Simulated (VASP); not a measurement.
# Ir3Ru4 (Pm-3m) in VASP: notebook, part 2 of 2

VASP 6.6.1.

### Step 3. Single point, PBE

This run uses another cell than the first one, of 17.88 Å³/atom, 1.092 times its volume.

Input file INCAR:

```
SYSTEM = Ir3Ru4
ALGO = Fast
EDIFF = 1E-6
ENCUT = 520
GGA = PE
ISIF = 2
ISMEAR = 0
LASPH = .True.
LCHARG = .True.
LELF = .True.
LREAL = .False.
LVHAR = .True.
LWAVE = .False.
NBANDS = 50
NELM = 80
PREC = Accurate
SIGMA = 0.1
```

Input file KPOINTS:

```
k-points
0
Gamma
  4 4 4
  0 0 0
```

Input file POSCAR:

```
Ir3Ru4
1.0
    5.0021271329      0.0000000000      0.0000000000
    0.0000000000      5.0021271329      0.0000000000
    0.0000000000      0.0000000000      5.0021271329
Ru Ir
4 3
Direct
    0.5000000000      0.0000000000      0.0000000000
    0.0000000000      0.5000000000      0.0000000000
    0.0000000000      0.0000000000      0.5000000000
    0.5000000000      0.5000000000      0.5000000000
    0.0000000000      0.5000000000      0.5000000000
    0.5000000000      0.0000000000      0.5000000000
    0.5000000000      0.5000000000      0.0000000000
```

Potentials or basis: VASP PAW PBE potentials, release 64 (Ru_pv, Ir).

Started as:

```sh
$ cat potpaw_PBE.64/Ru_pv/POTCAR potpaw_PBE.64/Ir/POTCAR > POTCAR
$ mpirun -np 1 vasp_std > vasp.out
```

OUTCAR:

```text
SYSTEM = Ir3Ru4
   EDIFF = 1E-6
   ENCUT = 520
   GGA = PE
   ISIF = 2
   ISMEAR = 0
   LASPH = .True.
   LREAL = .False.
   NELM = 80
   PREC = Accurate

 ion  position               nearest neighbor table
   1  0.500  0.000  0.000-   6 2.50   7 2.50   6 2.50   7 2.50
   2  0.000  0.500  0.000-   5 2.50   7 2.50   5 2.50   7 2.50
   3  0.000  0.000  0.500-   5 2.50   6 2.50   5 2.50   6 2.50
   4  0.500  0.500  0.500-   5 2.50   6 2.50   7 2.50   7 2.50   6 2.50   5 2.50
   5  0.000  0.500  0.500-   2 2.50   3 2.50   4 2.50   2 2.50   3 2.50   4 2.50
   6  0.500  0.000  0.500-   1 2.50   3 2.50   4 2.50   1 2.50   4 2.50   3 2.50
   7  0.500  0.500  0.000-   1 2.50   2 2.50   4 2.50   4 2.50   1 2.50   2 2.50

  LATTYP: Found a simple cubic cell.
 ALAT       =     5.0021271329

  Lattice vectors:

 A1 = (   5.0021271329,   0.0000000000,   0.0000000000)
 A2 = (   0.0000000000,   5.0021271329,   0.0000000000)
 A3 = (   0.0000000000,   0.0000000000,   5.0021271329)

Analysis of symmetry for initial positions (statically):
=====================================================================
 Subroutine PRICEL returns:
 Original cell was already a primitive cell.

 Routine SETGRP: Setting up the symmetry group for a
 simple cubic supercell.

 Subroutine GETGRP returns: Found 48 space group operations
 (whereof 48 operations were pure point group operations)
 out of a pool of 48 trial point group operations.

The static configuration has the point symmetry O_h .

Analysis of symmetry for dynamics (positions and initial velocities):
=====================================================================
 Subroutine PRICEL returns:
 Original cell was already a primitive cell.

 Routine SETGRP: Setting up the symmetry group for a
 simple cubic supercell.

 Subroutine GETGRP returns: Found 48 space group operations
[... 120 lines left out ...]
  Fermi-wavevector in a.u.,A,eV,Ry     =   1.427621  2.697812 27.730041  2.038101
  Thomas-Fermi vector in A             =   2.547770
   LORBIT       =      0    0 simple, 1 ext, 2 COOP (PROOUT), +10 PAW based schemes
   GGA     = PE    functional components
   LHFCALC =     F    Hartree Fock is set to
   AEXX    =    0.0000 exact exchange contribution
   IVDW    =     0    specifies the selected vdW correction
   LEPSILON=     F    determine dielectric tensor
   LRPA    =     F    only Hartree local field effects (RPA)
 non-spin polarized calculation
 RMM-DIIS sequential band-by-band and
 Gauss-broadening in eV      SIGMA  =   0.10
  energy-cutoff  :      520.00
  volume of cell :      125.16
 maximum number of plane-waves:      3407
 NGX is ok and might be reduce to    40
   NGX = 19   NGY = 19   NGZ = 19

 number of electron      82.9999980 magnetization

 Free energy of the ion-electron system (eV)
  ---------------------------------------------------
  ext. energy  EPLUGINS =         0.00000000
  ---------------------------------------------------
  free energy    TOTEN  =       -53.99272286 eV

  energy without entropy =      -53.92809861  energy(sigma->0) =      -53.96041074

 E-fermi :   7.9398     XC(G=0): -12.2629

 val. band max:        7.9396766365   @ k =   0.5000   0.5000   0.2500
 cond. band min:       7.9594443529   @ k =   0.2500   0.2500   0.0000
 fundamental gap:      0.0197677163
 Fermi energy:         7.9397710807

 k-point     1 :       0.0000    0.0000    0.0000
  band No.  band energies     occupation
      1     -34.8181      2.00000
      2     -34.8181      2.00000
      3     -34.8181      2.00000
      4     -34.7224      2.00000
      5     -34.7224      2.00000
      6     -34.7224      2.00000
[... 519 lines left out ...]
     49       7.5034      2.00000
     50       7.5034      2.00000

------------------------ aborting loop because EDIFF is reached ----------------------------------------

  FORCE on cell =-STRESS in cart. coord.  units (eV):
  Direction    XX          YY          ZZ          XY          YZ          ZX
  --------------------------------------------------------------------------------------
  -------------------------------------------------------------------------------------
  Total        0.0842124      0.0842124      0.0842124      0.0000000      0.0000000     -0.0000000
  in kB        1.0780093      1.0780093      1.0780093      0.0000000      0.0000000     -0.0000000
  external PRESSURE =       1.0780093 kB  Pullay stress =       0.0000000 kB

 VOLUME and BASIS-vectors are now :
 -----------------------------------------------------------------------------
  energy-cutoff  :      520.00
  volume of cell :      125.16
      direct lattice vectors                 reciprocal lattice vectors
     5.002127133  0.000000000  0.000000000     0.199914951  0.000000000  0.000000000
     0.000000000  5.002127133  0.000000000     0.000000000  0.199914951  0.000000000
     0.000000000  0.000000000  5.002127133     0.000000000  0.000000000  0.199914951

 POSITION                                       TOTAL-FORCE (eV/Angst)
 -----------------------------------------------------------------------------------
      2.50106      0.00000      0.00000         0.000000      0.000000      0.000000
      0.00000      2.50106      0.00000         0.000000      0.000000      0.000000
      0.00000      0.00000      2.50106         0.000000      0.000000      0.000000
      2.50106      2.50106      2.50106         0.000000      0.000000      0.000000
      0.00000      2.50106      2.50106         0.000000      0.000000      0.000000
      2.50106      0.00000      2.50106         0.000000      0.000000      0.000000
      2.50106      2.50106      0.00000         0.000000      0.000000      0.000000
 -----------------------------------------------------------------------------------
    total drift:                               -0.000000      0.000000     -0.000000

  FREE ENERGIE OF THE ION-ELECTRON SYSTEM (eV)
  ---------------------------------------------------
  free  energy   TOTEN  =       -53.9927228649 eV

  energy  without entropy=      -53.9280986116  energy(sigma->0) =      -53.96041074
```

It took 96 s on 1 thread of Intel Xeon Platinum 8259CL at 2.50GHz (Skylake/Cascade Lake), shared host; peak memory 0.26 GiB.

What came out:

```yaml
Free_energy: -53.9927 eV
Pressure: 0.1 GPa
```

Levels at points of the mesh, in eV from the Fermi level:
```
           k point  band 39  band 40  band 41  band 42  band 43  band 44
(0.00, 0.00, 0.00)    -0.04    -0.04     0.69     0.69     0.95     0.95
(0.50, 0.00, 0.00)    -0.28     0.12     0.12     0.30     0.30     0.62
(0.50, 0.50, 0.00)    -1.26    -1.10    -1.10    -0.05    -0.04     0.17
(0.50, 0.50, 0.50)    -1.77    -1.04    -1.04    -0.74    -0.74    -0.74
```

Caveat: the bands computed are all filled at some k points, so no gap is given; spin-orbit coupling is left out, which moves the levels of the heavy elements.

### Step 4. Relaxation of cell and atoms, PBE

Input file INCAR:

```
ALGO     = Normal         # electronic algorithm
EDIFF    = 1E-6           # SCF threshold, eV
EDIFFG   = -0.04          # ionic threshold
ENCUT    = 600            # plane-wave cutoff, eV
GGA      = PE             # functional
IBRION   = 2              # ionic algorithm
ISIF     = 3              # what is computed and relaxed
ISMEAR   = 0              # smearing method
LASPH    = T              # aspherical terms in the spheres
LCHARG   = F              # write CHGCAR
LREAL    = F              # projectors in reciprocal space
LWAVE    = F              # write WAVECAR
NELM     = 100            # most SCF steps
NSW      = 90             # ionic steps
PREC     = Accurate       # precision mode
SIGMA    = 0.1            # smearing width, eV
```

Input file KPOINTS:

```
k-points
0
Gamma
  4 4 4
```

Changes to POSCAR since step 3:

```diff
@@ -2,5 +2,5 @@
 1.0
-    5.0021271329      0.0000000000      0.0000000000
-    0.0000000000      5.0021271329      0.0000000000
-    0.0000000000      0.0000000000      5.0021271329
+    4.8568088200      0.0000000000      0.0000000000
+    0.0000000000      4.8568088200      0.0000000000
+    0.0000000000      0.0000000000      4.8568088200
 Ru Ir
```

Started as:

```sh
$ cat potpaw_PBE.64/Ru_pv/POTCAR potpaw_PBE.64/Ir/POTCAR > POTCAR
$ mpirun -np 1 vasp_std > vasp.out
```

Wall time 4.4 min (1 thread of Intel Xeon Platinum 8259CL at 2.50GHz (Skylake/Cascade Lake), shared host); peak memory 0.28 GiB.

The run converged. Its results:

| Quantity | Value |
| --- | --- |
| Free energy | -53.9731 eV |
| Relaxed volume | 17.91 Å³/atom |
| Relaxed cell | a = 5.005 Å, b = 5.005 Å, c = 5.005 Å, α = 90.00°, β = 90.00°, γ = 90.00° |
| Space group after relaxing (to 0.05 Å) | Pm-3m (No. 221) |
| Energy gained by relaxing | 96.9 meV/atom |
| Ionic steps | 4 |
| Pressure after relaxing | -0.2 GPa |

Step by step:
| step | energy change (eV) | largest force (eV/Å) | pressure (GPa) | volume (Å³) |
| --- | --- | --- | --- | --- |
| 1 | 0.0000 | 0.0000 | 22.34 | 114.57 |
| 2 | 2.4922 | 0.0000 | -25.73 | 156.71 |
| 3 | -0.6736 | 0.0000 | -1.58 | 126.22 |
| 4 | -0.6786 | 0.0000 | -0.25 | 125.36 |

Final structure:
```yaml
crystal:
  lattice:
    - [5.00473, 0.00000, 0.00000]
    - [0.00000, 5.00473, 0.00000]
    - [0.00000, 0.00000, 5.00473]
  atoms:
    - { symbol: Ru, position: [0.50000, 0.00000, 0.00000] }
    - { symbol: Ru, position: [0.00000, 0.50000, 0.00000] }
    - { symbol: Ru, position: [0.00000, 0.00000, 0.50000] }
    - { symbol: Ru, position: [0.50000, 0.50000, 0.50000] }
    - { symbol: Ir, position: [0.00000, 0.50000, 0.50000] }
    - { symbol: Ir, position: [0.50000, 0.00000, 0.50000] }
    - { symbol: Ir, position: [0.50000, 0.50000, 0.00000] }
```

Levels at points of the mesh, in eV from the Fermi level:
| k point | band 39 | band 40 | band 41 | band 42 | band 43 | band 44 |
| --- | --- | --- | --- | --- | --- | --- |
| (0.00, 0.00, 0.00) | -0.04 | -0.04 | 0.69 | 0.69 | 0.95 | 0.95 |
| (0.50, 0.00, 0.00) | -0.28 | 0.12 | 0.12 | 0.29 | 0.29 | 0.62 |
| (0.50, 0.50, 0.00) | -1.25 | -1.11 | -1.11 | -0.05 | -0.04 | 0.17 |
| (0.50, 0.50, 0.50) | -1.77 | -1.03 | -1.03 | -0.74 | -0.74 | -0.74 |

Caveat: the bands computed are all filled at some k points, so no gap is given; spin-orbit coupling is left out, which moves the levels of the heavy elements.

### Step 5. The runs side by side

```tsv
task	cell	cutoff (eV)	pressure (GPa)
single point	a = 4.857 Å, 7 atoms	520	22.4
single point	a = 5.002 Å, 7 atoms	520	0.1
relaxation of cell and atoms	relaxed from a = 4.857 Å, 7 atoms	600	-0.2
```

Alike in all rows: level PBE; potentials or basis VASP PAW PBE potentials, release 64 (Ru_pv, Ir); no spin polarisation; k mesh 4 × 4 × 4; smearing gaussian 0.1 eV.

Caveats: the bands computed are all filled at some k points, so no gap is given; spin-orbit coupling is left out, which moves the levels of the heavy elements.

Absolute energies hang on the potentials; compare differences alone.

A closer look at the VASP input:

The output of the VASP runs behind these results holds a warning:

```
Your highest band is occupied at some k-points! Unless you are
performing a calculation for an insulator or semiconductor, without
unoccupied bands, you have included TOO FEW BANDS!! Please increase
the parameter NBANDS in file INCAR to ensure that the highest band
is unoccupied at all k-points. It is always recommended to include
a few unoccupied bands to accelerate the convergence of
molecular-dynamics runs (even for insulators or semiconductors),
since the presence of unoccupied bands improves wavefunction
prediction and helps to suppress 'band-crossings'.
```

With so few bands the highest one wasn't always empty. A run without an empty band can't tell whether further states should be occupied, and if they should, its results are off.

The runs in the next table were repeated with the change shown and all else as before. The warning no longer appears.

| run | change | quantity | first run | second run |
| --- | --- | --- | --- | --- |
| step 4: Ir3Ru4, PBE, 4×4×4 mesh, relaxed cell, input cell of 16.37 Å³ per atom | NBANDS default → 69 | energy per atom, σ → 0 (eV) | -7.7059 | -7.7078 |
| step 3: Ir3Ru4, PBE, 4×4×4 mesh, fixed geometry, input cell of 17.88 Å³ per atom | NBANDS 50 → 70 | pressure (GPa) | 0.11 | 0.10 |
| Ir3Ru4, PBE, 4×4×4 mesh, fixed geometry, input cell of 16.37 Å³ per atom; its input isn't in this part, but step 5 uses its results | NBANDS 50 → 70 | pressure (GPa) | 22.36 | 22.36 |

The changes in the table are small in absolute terms, which could only be known by checking.

All runs used VASP 6.6.1, the later ones in a build with local bug fixes. The second runs took 69 s to 259 s each on one core of an Intel Xeon, on a shared host.
